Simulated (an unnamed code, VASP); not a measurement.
## Cross-check of CuRh (Cu-Rh stack, (111) layers) between VASP and the unnamed code

Wanted: the spread between two codes on one cell, functional and k mesh. Of the first pair: The structure shown is the start of the unnamed-code relaxation below; VASP solves that cell, so the two are compared at the walk's first step.

Method: plane waves, with VASP 6.6.1 beside it; PBEsol, in the unnamed code.

### Step 1. Starting point

The cell holds 2 atoms: 1 Cu and 1 Rh. Cell: a = 2.687 Å, b = 2.687 Å, c = 28.188 Å, α = 90.0°, β = 90.0°, γ = 120.0°. It derives from CuRh. Vacuum lies along c. The height across the vacuum is the one that the program set for its solve, not the one typed.

### Step 2. The unnamed code: relaxation, PBEsol

The unnamed code runs on its default PAW (the set named soft_2) files.

The two programs are compared at the cell with which this relaxation starts, whose forces are those of its first step.

input.yaml

```yaml
crystal:
  lattice:
    - [2.68701, 0.0, 0.0]
    - [-1.3435, 2.32702, 0.0]
    - [0.0, 0.0, 13.19393]
  atoms:
    - { symbol: Cu, position: [0.0, 0.0, 0.41685833] }
    - { symbol: Rh, position: [0.33333333, 0.66666667, 0.58314167] }
  periodic: [true, true, false]
kpoints:
  mp_grid: { grid: [9, 9, 1] }
hamiltonian:
  xc: pbesol
scf:
  occupations: { method: gaussian, width: 0.1 }
output:
  forces: true
  stress: true
  eigenvalues: true
relax:
  adjacent_minimum: "off"
  f_tol: 0.05
  max_steps: 80
  cell: { stress_2d_tol: 0.02 }
```

Launch:

```console
$ dft run input.yaml --threads 4 --pin off --max-ram 16384MiB --backend cpu --events-out ev --progress --plain --runs-dir out
```

Some long numbers in the logs are rounded to 6 decimals here.

What it wrote:

```text
Warning: crystal.periodic: the lattice vector that does not repeat stood 0.000° off the slab's normal, 13.194 Å along it as the deck builds it. The run solves the slab on a vector along the normal, 28.188 Å long, with every atom where it was (on the deck's vector they left 11.00 Å outside them, and the widest stretch free of ions among them is 2.19 Å). A fractional position that the run reports is one of the run's ce [...]
The last accepted step is kept in <dir> (removed where the run ends without a failure and the disk answers)
crystal.periodic: the lattice vector that does not repeat stood 0.000° off the slab's normal, 13.194 Å along it as the deck builds it. The run solves the slab on a vector along the normal, 28.188 Å long, with every atom where it was (on the deck's vector they left 11.00 Å outside them, and the widest stretch free of ions among them is 2.19 Å). A fractional position that the run reports is one of the run's cell, which [...]
Engine: dft, aarch64-unknown-linux-gnu
Pseudopotentials: kind: paw
Pseudopotential: Cu, paw, valence charge 19, recommended cutoff 420 eV (normal), Cu.paw
Pseudopotential: Rh, paw, valence charge 17, recommended cutoff 420 eV (normal), Rh.paw
Functional definition: PBEsol
  exchange = pbesol_x
  correlation = pbesol_c
Crystal: 2 atoms, lattice volume = 176.251 Å³
Basis set: ecut = 420 eV, 3497 PW (Γ), exchange–correlation on 36×36×384 points (8 copies of the dense FFT grid, shifted against one another)
Bands: 22, of which v1, the nominal top of the filled ones, is band 18 counted from 1 (17 counted from 0)
Symmetry: 6 space group operations
Space group: P3m1 (ITA 156), of the structure as read, at distance tolerance 5.6e-5 Å
k-points: 12 of 81 (time reversal used)
Non-local potential: Cu, projectors of the file, l = 0: 3, l = 1: 2, l = 2: 3, l = 3: 1
Non-local potential: Rh, projectors of the file, l = 0: 3, l = 1: 2, l = 2: 2, l = 3: 1
PAW form: soft (Blöchl's): semilocal exchange-correlation on the pseudo side does not see the compensation charge
PAW frozen core: Cu, regenerated for the run's functional, and the local potential with it (the file was generated under x = pbe(κ = 0.804, μ = 0.219515), c = pbe(β = 0.066725))
PAW frozen core: Rh, regenerated for the run's functional, and the local potential with it (the file was generated under x = pbe(κ = 0.804, μ = 0.219515), c = pbe(β = 0.066725))
PAW one-centre angular grid: Cu, 590 points (default); XC on 64 Gauss nodes
PAW one-centre angular grid: Rh, 590 points (default); XC on 64 Gauss nodes
Initial density: superposition of atomic densities (neutral atoms: chi_scale 0, normalization atom), corrected by the library's trained network
Initial wavefunctions: pseudopotential atomic-orbital guess
Functional: x = pbesol(κ = 0.804, μ = 0.123457), c = pbesol(β = 0.046)
SCF iter   1: F=—  HF=-12925.678791 eV  |F-HF|=—  |Δ(HF+E_count)|=         —  Δρ=6.53e-3  dr2=4.54e-2  ethr=1.77e-3  ⟨swp⟩=11.9  Hψ=1953  notcnv=0
[...]
SCF iter   9: F=—  HF=-12925.948920 eV  |F-HF|=—  |Δ(HF+E_count)|=   1.06e-8  Δρ=8.39e-8  dr2=2.39e-11  ethr=1.00e-12  ⟨swp⟩=3.7  Hψ=548  notcnv=0
SCF iter  10: F=—  HF=-12925.948920 eV  |F-HF|=—  |Δ(HF+E_count)|=  3.27e-10  Δρ=2.44e-8  dr2=7.56e-12  ethr=1.00e-12  ⟨swp⟩=1.2  Hψ=283  notcnv=0
SCF iter  11: F=-12925.948920 eV  HF=-12925.948920 eV  |F-HF|=1.44e-10  |Δ(HF+E_count)|=  4.46e-10  Δρ=2.89e-8  dr2=9.36e-13  ethr=1.00e-12  ⟨swp⟩=12.9  Hψ=2192  notcnv=0
SCF 6 converged in 11 iterations: F = -12925.948920 eV  dr2 = 9.36e-13
relax step   6: F+E_penalty+E_count = -12925.94892007 eV  Δ(F+E_penalty+E_count) = +1.994e-3 eV  max|allowed force component| = 3.389e-5 eV/Å  Δτ_max = 0.0000 Å  P = +0.021 N/m  Ω = 158.974 Å³  fix = [c, alpha, beta]  reactions: c +0.000 N/m  stress off target by 2.10e-2 N/m on what of the cell is left free  SCF on the basis re-selected at this cell (its energy is not comparable with the rows above)  (11 SCF iters)
[...]
relax step   7: F+E_penalty+E_count = -12925.94891765 eV  Δ(F+E_penalty+E_count) = +2.415e-6 eV  max|allowed force component| = 5.290e-5 eV/Å  Δτ_max = 0.0001 Å  P = +0.000 N/m  Ω = 159.001 Å³  energy of the carried Pulay correction = -3.045e-6 eV  fix = [c, alpha, beta]  reactions: c +0.000 N/m  (6 SCF iters, dr2 threshold 7.41e-10 eV, accepted)
[...]
relax step   8: F+E_penalty+E_count = -12925.94891928 eV  Δ(F+E_penalty+E_count) = -1.634e-6 eV  max|allowed force component| = 5.331e-5 eV/Å  Δτ_max = 0.0000 Å  P = +0.000 N/m  Ω = 159.001 Å³  fix = [c, alpha, beta]  reactions: c +0.000 N/m  stress off target by 6.26e-5 N/m on what of the cell is left free  SCF on the basis re-selected at this cell (its energy is not comparable with the rows above)  (12 SCF iters)
basis re-selected at this cell: Δ(F+E_penalty+E_count) = -1.634e-6 eV, ΔP = -0.000 N/m vs the last step (what re-selecting the basis moved, of the pressure what is left beyond the Pulay correction that the steps carried, after the strain that the cell walked since its last selection, with what the two solves' SCF thresholds leave and, on support functions, any second-order correction that the steps lacked; it is no m [...]
SCF converged after 12 iterations
Free energy (F): -12925.948919 eV
Harris-Foulkes:  -12925.948919 eV  (|F-HF|=1.38e-10)
Internal energy: -12925.944254 eV  (E = F + TS)
E sigma→0 (E₀):  -12925.946586 eV
Entropy (-TS):   -0.004666 eV (-2.333 meV/atom)
Fermi energy:    -5.252888 eV
--- Per-component energies (eV) ---
  E_band       = -1312.704127
  E_kinetic    = 873.740240
  E_local      = -125475.753928  (includes V_loc(G=0)·N_el)
  E_nonlocal   = 752.702421
  E_hartree    = 61827.135720
  E_xc         = -307.834298
  E_vxc        = -390.920828  (∫ρ·V_xc dr)
  E_paw        = -5153.380130  (= ΣΔE_a)
  E_vpaw       = -726.744749  (= ΣTr[D̂ρ^β])
  E_aug_tail   = 0.001088  (compensation charges beyond the density's cutoff)
  E_ewald      = 54556.962230
  E_core_change = 0.482402  (= ΣΔE_core)
  E_smearing   = -0.004666  (= −TS)
  E_closure    = -0.000000  (closes the sum)
  Σ components = -12925.948919   (vs F -12925.948919, Δ=0.00e0)
--- Forces (eV/Å), atoms counted from 1 ---
  atom   1  Cu    -0.00000000    -0.00000000     0.00005355
  atom   2  Rh    -0.00000000     0.00000000    -0.00005306
  max |Σ_I F_I| component: 4.90e-7 eV/Å
--- 2D stress c σ (N/m, compression-positive) ---
        0.000063       0.000000       0.000000
        0.000000       0.000063       0.000000
        0.000000       0.000000       0.000000
  P = ½ c Tr σ = 0.0001 N/m
--- Band table (eV; the first three rows and the last of 12) ---
  k-point 0: bands = [... 14 lower, -7.5913, -6.7447, -6.7447, -6.6618, -4.8923, -4.8923, -4.5612, -0.4031]
  k-point 1: bands = [... 14 lower, -7.4527, -7.1696, -6.7506, -6.3620, -5.7151, -4.9718, -3.2042, -0.0279]
  k-point 2: bands = [... 14 lower, -7.1837, -7.0429, -6.8094, -6.2946, -5.1634, -4.9806, -1.4999, 1.0824]
  k-point 11: bands = [... 14 lower, -7.6654, -6.6192, -6.4067, -5.4270, 0.4344, 0.5793, 1.6985, 4.2268]
--- Relaxed structure (6 steps of the walk, 6 accepted, 2 SCFs on fresh bases) ---
  F+E_penalty+E_count = -12925.94891928 eV   max|allowed force component| = 5.331e-5 eV/Å   (the final SCF, on the basis selected at the relaxed cell)
  cell:  # Å, volume = 159.0005 Å³
    - [2.552130, -2.7418447895267413e-6, 0]
    - [-1.276063, 2.210211, 0]
    - [0, 0, 28.187861]
  atoms:
    - { symbol: Cu, position: [1.9916125258720704e-18, -1.3556434434170039e-17, 0.196553] }
    - { symbol: Rh, position: [0.333333, 0.666667, 0.271518] }
```

Run time: 16 s. Hardware: 4 threads of Arm Neoverse V1, shared host; peak memory 0.46 GiB.

Reading the cycles: dr2 is the Hartree energy of the density residual (eV), the measure of convergence; HF is the Harris–Foulkes estimate of the energy, which meets the free energy F at convergence.

### Step 3. VASP: single point, PBEsol, start cell, pair 1

The same cell, functional, mesh and smearing now go to VASP, with its own data sets.

Lines of VASP's logs that name or quote its potential files are left out.

INCAR

```
SYSTEM = CuRh
PREC = Accurate
ENCUT = 520
EDIFF = 1E-06
NELM = 120
ISMEAR = 0
SIGMA = 0.1
LREAL = .FALSE.
ALGO = Normal
GGA = PS
NBANDS = 19
LASPH = .TRUE.
LORBIT = 11
LWAVE = .FALSE.
LCHARG = .FALSE.
ISIF = 2
LDIPOL = .TRUE.
IDIPOL = 3
DIPOL = 0.5 0.5 0.234
LVHAR = .TRUE.
GGA_COMPAT = .FALSE.
NELMDL = -8
KPAR = 2
```

POSCAR

```
CuRh
1.0
    2.6870110000     -0.0000030000      0.0000000000
   -1.3435030000      2.3270210000      0.0000000000
    0.0000000000      0.0000000000     28.1878610000
Cu Rh
1 1
Direct
    0.0000000000      0.0000000000      0.1951194523
    0.3333333858      0.6666665234      0.2729518923
```

KPOINTS

```
Automatic mesh
0
Gamma
9 9 1
0 0 0
```

PAW data sets: Cu and Rh_pv (PBE family, release 64).

Launch:

```console
$ mpirun -np 2 vasp_std
```

What it wrote:

```text
[banner, memory and clock lines left out]
running    2 mpi-ranks, on    1 nodes
 distrk:  each k-point on    1 cores,    2 groups
 distr:  one band on    1 cores,    1 groups

 POSCAR found type information on POSCAR CuRh
 POSCAR found :  2 types and       2 ions
|                                                                             |
|               ----> ADVICE to this user running VASP <----                  |
|                                                                             |
|     You enforced a specific xc type in the INCAR file but a different       |
|     [... a line on the potential file left out ...]
|     I HOPE YOU KNOW WHAT YOU ARE DOING!                                     |
|                                                                             |

 LDA part: xc-table for (Slater+PW92), standard interpolation
 POSCAR, INCAR and KPOINTS ok, starting setup
 FFT: planning ... GRIDC
 FFT: planning ... GRID_SOFT
 FFT: planning ... GRID
 WAVECAR not read
 entering main loop
       N       E                     dE             d eps       ncg     rms          rms(c)
DAV:   1     0.144558650907E+03    0.14456E+03   -0.13329E+04   648   0.117E+03
DAV:   2    -0.518924158678E+01   -0.14975E+03   -0.14319E+03   502   0.272E+02
DAV:   3    -0.122381955206E+02   -0.70490E+01   -0.66570E+01   623   0.652E+01
DAV:   4    -0.125392954445E+02   -0.30110E+00   -0.29236E+00   529   0.124E+01
DAV:   5    -0.125497030067E+02   -0.10408E-01   -0.10399E-01   629   0.274E+00
DAV:   6    -0.125499230164E+02   -0.22001E-03   -0.22000E-03   576   0.308E-01
DAV:   7    -0.125499318928E+02   -0.88764E-05   -0.88762E-05   668   0.641E-02
DAV:   8    -0.125499321747E+02   -0.28190E-06   -0.28207E-06   489   0.812E-03    0.163E+01
DAV:   9    -0.250710747558E+02   -0.12521E+02   -0.19098E+02   600   0.291E+02    0.202E+01
DAV:  10    -0.116777089567E+02    0.13393E+02   -0.10183E+02   669   0.775E+01    0.735E+00
DAV:  11    -0.109653200438E+02    0.71239E+00   -0.73884E+00   531   0.240E+01    0.379E+00
DAV:  12    -0.106786946927E+02    0.28663E+00   -0.29420E+00   624   0.425E+01    0.227E+00
DAV:  13    -0.106575350735E+02    0.21160E-01   -0.19195E-01   640   0.507E+00    0.158E+00
DAV:  14    -0.106271939759E+02    0.30341E-01   -0.25985E-01   523   0.118E+01    0.255E-01
[...]
DAV:  21    -0.106253803171E+02   -0.78806E-04   -0.34023E-05   530   0.126E-01    0.108E-02
DAV:  22    -0.106254187458E+02   -0.38429E-04   -0.11531E-05   504   0.745E-02    0.207E-03
DAV:  23    -0.106254458199E+02   -0.27074E-04   -0.31408E-06   413   0.143E-02    0.102E-03
DAV:  24    -0.106254707235E+02   -0.24904E-04   -0.13643E-06   387   0.800E-03    0.195E-03
DAV:  25    -0.106254821653E+02   -0.11442E-04   -0.67465E-07   391   0.135E-02    0.452E-04
DAV:  26    -0.106254885777E+02   -0.64124E-05   -0.27567E-07   403   0.421E-03    0.353E-04
DAV:  27    -0.106254904868E+02   -0.19091E-05   -0.61950E-08   404   0.165E-03    0.467E-04
DAV:  28    -0.106254913906E+02   -0.90384E-06   -0.38401E-08   376   0.347E-03
   1 F= -.10625491E+02 E0= -.10620327E+02  d E =-.103280E-01
```

Hardware: 2 MPI ranks of Intel Xeon Platinum 8375C at 2.90GHz (Ice Lake), shared host.

OUTCAR, selected parts (step 3):

```text
ion  position               nearest neighbor table
   1  0.000  0.000  0.195-   2 2.69   2 2.69   2 2.69
   2  0.333  0.667  0.273-   1 2.69   1 2.69   1 2.69

  LATTYP: Found a hexagonal cell.
 ALAT       =     2.6870110000
 C/A-ratio  =    10.4904151862

 Subroutine GETGRP returns: Found  6 space group operations
 (whereof  6 operations were pure point group operations)

The static configuration has the point symmetry C_3v.

 Found     12 irreducible k-points:

   k-points           NKPTS =     12   k-points in BZ     NKDIM =     12   number of bands    NBANDS=     19

   dimension x,y,z NGX =    20 NGY =   20 NGZ =  210
   dimension x,y,z NGXF=    40 NGYF=   40 NGZF=  420

   ENCUT  =  520.0 eV  38.22 Ry    6.18 a.u.   5.00  5.00 52.41*2*pi/ulx,y,z

   NELECT =      26.0000    total number of electrons

 k-points in reciprocal lattice and weights: Automatic mesh
   0.00000000  0.00000000  0.00000000       0.012
   0.11111111  0.00000000  0.00000000       0.074
   0.22222222  0.00000000  0.00000000       0.074
   0.33333333  0.00000000  0.00000000       0.074
   0.44444444  0.00000000  0.00000000       0.074
   0.11111111  0.11111111  0.00000000       0.074
   0.22222222  0.11111111  0.00000000       0.148
   0.33333333  0.11111111  0.00000000       0.148
   0.44444444  0.11111111  0.00000000       0.074
   0.22222222  0.22222222  0.00000000       0.074
   0.33333333  0.22222222  0.00000000       0.148
   0.33333333  0.33333333  0.00000000       0.025

 dipolmoment           0.000000      0.000000      0.020455 electrons x Angstroem

 average (electrostatic) potential at core
       1 -73.2228       2 -84.8065

 E-fermi :  -3.0303

 k-point     1 :       0.0000    0.0000    0.0000
  band No.  band energies     occupation
    ...
      9      -5.0626      2.00000
     10      -5.0626      2.00000
     11      -4.3893      2.00000
     12      -4.3893      2.00000
     13      -4.1042      2.00000
     14      -2.7599      0.00013
     15      -2.7599      0.00013
     16      -2.0056      0.00000
     17       1.6651      0.00000
     18       2.1213      0.00000
    ...

 k-point     2 :       0.1111    0.0000    0.0000
  band No.  band energies     occupation
    ...
     10      -4.9418      2.00000
     11      -4.6818      2.00000
     12      -4.3740      2.00000
     13      -3.8605      2.00000
     14      -3.3530      1.99999
     15      -2.8218      0.00320
     16      -0.9560      0.00000
     17       2.0077      0.00000
     18       2.4573      0.00000
     19       2.8025      0.00000

 k-point     3 :       0.2222    0.0000    0.0000
  band No.  band energies     occupation
    ...
      9      -4.9205      2.00000
     10      -4.7422      2.00000
     11      -4.6339      2.00000
     12      -4.2747      2.00000
     13      -3.9021      2.00000
     14      -2.9727      0.41528
     15      -2.7188      0.00001
     16       0.5992      0.00000
     17       3.0247      0.00000
     18       3.4643      0.00000
    ...

  Total       -4.2968842     -4.2968832     -1.9103890      0.0000002     -0.0000000     -0.0000000
  in kB      -39.0600368    -39.0600272    -17.3660401      0.0000016     -0.0000000     -0.0000000
  external PRESSURE =     -31.8287014 kB  Pullay stress =       0.0000000 kB

  energy-cutoff  :      520.00
  volume of cell :      176.25
      direct lattice vectors                 reciprocal lattice vectors
     2.687011000 -0.000003000  0.000000000     0.372160979  0.214866730  0.000000000
    -1.343503000  2.327021000  0.000000000     0.000000480  0.429734259  0.000000000
     0.000000000  0.000000000 28.187861000     0.000000000  0.000000000  0.035476264

 POSITION                                       TOTAL-FORCE (eV/Angst)
 -----------------------------------------------------------------------------------
      0.00000      0.00000      5.50000        -0.000000      0.000000      0.861520
      0.00000      1.55135      7.69393         0.000000     -0.000000     -0.861520
 -----------------------------------------------------------------------------------
    total drift:                               -0.000343      0.000342      0.000535

  FREE ENERGIE OF THE ION-ELECTRON SYSTEM (eV)
  ---------------------------------------------------
  free  energy   TOTEN  =       -10.6254913906 eV

  energy  without entropy=      -10.6151633656  energy(sigma->0) =      -10.62032738

 vacuum level on the upper side and lower side of the slab         2.447         1.855

 total charge
# of ion       s       p       d       tot
------------------------------------------
    1        0.398   0.252   9.191   9.842
    2        0.376   6.188   7.079  13.643
--------------------------------------------------
tot          0.774   6.440  16.270  23.485

[... 3 further parts left out ...]
```

The run ends at a pressure of -3.18 GPa, with forces up to 0.86 eV/Å.

### Step 4. Side by side

Known differences besides the potentials themselves: the unnamed code cuts the interaction across the vacuum, VASP repeats the sheet with a dipole correction (LDIPOL); the data sets hold 36 valence electrons in the unnamed code (on its default PAW (the set named soft_2) files) and 26 in VASP; the cutoff is 420 eV in the unnamed code and 520 eV in VASP; the unnamed code makes its cores anew for this functional, VASP keeps those of its PBE data sets. Total energies have different zeros and are not compared.

Forces (eV/Å; atoms numbered as in POSCAR):

```csv
atom,"unnamed code x, y, z","VASP x, y, z"
Cu1,"0.000, 0.000, 0.874","0.000, 0.000, 0.862"
Rh2,"0.000, 0.000, -0.874","0.000, 0.000, -0.862"
```

The forces differ by 7.5 meV/Å r.m.s., which is 1.5 % of the r.m.s. force of 0.497 eV/Å (both taken over all components). Where the cell holds vacuum, a pressure given here is an average over it and none of the material.

### Step 5. The unnamed code: relaxation, PBEsol

This run makes the geometry at which the two programs are then compared.

The structure compared here is the end of the unnamed-code relaxation.

This is the run of step 2 again, met here at its other cell.

### Step 6. VASP: single point, PBEsol, relaxed cell, pair 2

The same cell, functional, mesh and smearing now go to VASP, with its own data sets.

INCAR is that of step 3.

POSCAR

```
CuRh
1.0
    2.5521304727     -0.0000027418      0.0000000000
   -1.2760628619      2.2102111941      0.0000000000
    0.0000000000      0.0000000000     28.1878614963
Cu Rh
1 1
Direct
    0.0000000000      0.0000000000      0.1965531444
    0.3333333333      0.6666666667      0.2715181919
```

KPOINTS is that of step 3.

Launch:

```console
$ mpirun -np 2 vasp_std
```

What it wrote:

```text
[banner, memory and clock lines left out]
running    2 mpi-ranks, on    1 nodes
[...]
[... a notice as in an earlier step ...]

 LDA part: xc-table for (Slater+PW92), standard interpolation
 POSCAR, INCAR and KPOINTS ok, starting setup
[...]
entering main loop
       N       E                     dE             d eps       ncg     rms          rms(c)
DAV:   1     0.153919243016E+03    0.15392E+03   -0.13528E+04   640   0.119E+03
DAV:   2    -0.461045880833E+01   -0.15853E+03   -0.15244E+03   491   0.285E+02
DAV:   3    -0.125069984652E+02   -0.78965E+01   -0.75592E+01   558   0.714E+01
DAV:   4    -0.128162344881E+02   -0.30924E+00   -0.30406E+00   522   0.131E+01
[...]
DAV:  26    -0.108989146488E+02   -0.50806E-05   -0.38823E-07   415   0.107E-02    0.109E-03
DAV:  27    -0.108989175356E+02   -0.28868E-05   -0.19690E-07   400   0.850E-03    0.233E-04
DAV:  28    -0.108989182182E+02   -0.68259E-06   -0.29003E-08   399   0.143E-03
   1 F= -.10898918E+02 E0= -.10896551E+02  d E =-.473500E-02
```

Hardware: 2 MPI ranks of Intel Xeon Platinum 8375C at 2.90GHz (Ice Lake), shared host.

From OUTCAR (step 6):

```text
  Total        0.0385182      0.0385182      0.0195909     -0.0000000      0.0000000      0.0000000
  in kB        0.3881303      0.3881303      0.1974090     -0.0000000      0.0000000      0.0000000
  external PRESSURE =       0.3245565 kB  Pullay stress =       0.0000000 kB

 POSITION                                       TOTAL-FORCE (eV/Angst)
 -----------------------------------------------------------------------------------
      0.00000      0.00000      5.54041        -0.000000      0.000000     -0.017088
      0.00000      1.47347      7.65352         0.000000      0.000000      0.017088
 -----------------------------------------------------------------------------------
    total drift:                                0.000001     -0.000000      0.000316

  FREE ENERGIE OF THE ION-ELECTRON SYSTEM (eV)
  ---------------------------------------------------
  free  energy   TOTEN  =       -10.8989182182 eV

  energy  without entropy=      -10.8941832170  energy(sigma->0) =      -10.89655072

[... 1 part as in an earlier step ...]

[... 2 further parts left out ...]
[key lines of the parts left out:]
E-fermi :  -2.8423
```

The run ends at a pressure of 0.03 GPa, with forces up to 0.017 eV/Å.

(Part 1 of 2 ends here.)

[Lines on the potential files, build, host, timing and source positions are cut from VASP's logs without a mark.]

[Logs are printed without paths, hosts, clocks, repeated set-up lines and the standing remarks that a program may print on its own settings, such as how far it seeks lower states.]

[Hosts, paths, dates, database ids (printed as entryN), source tags and the programs' standing remarks are cut or masked in the printed files.]
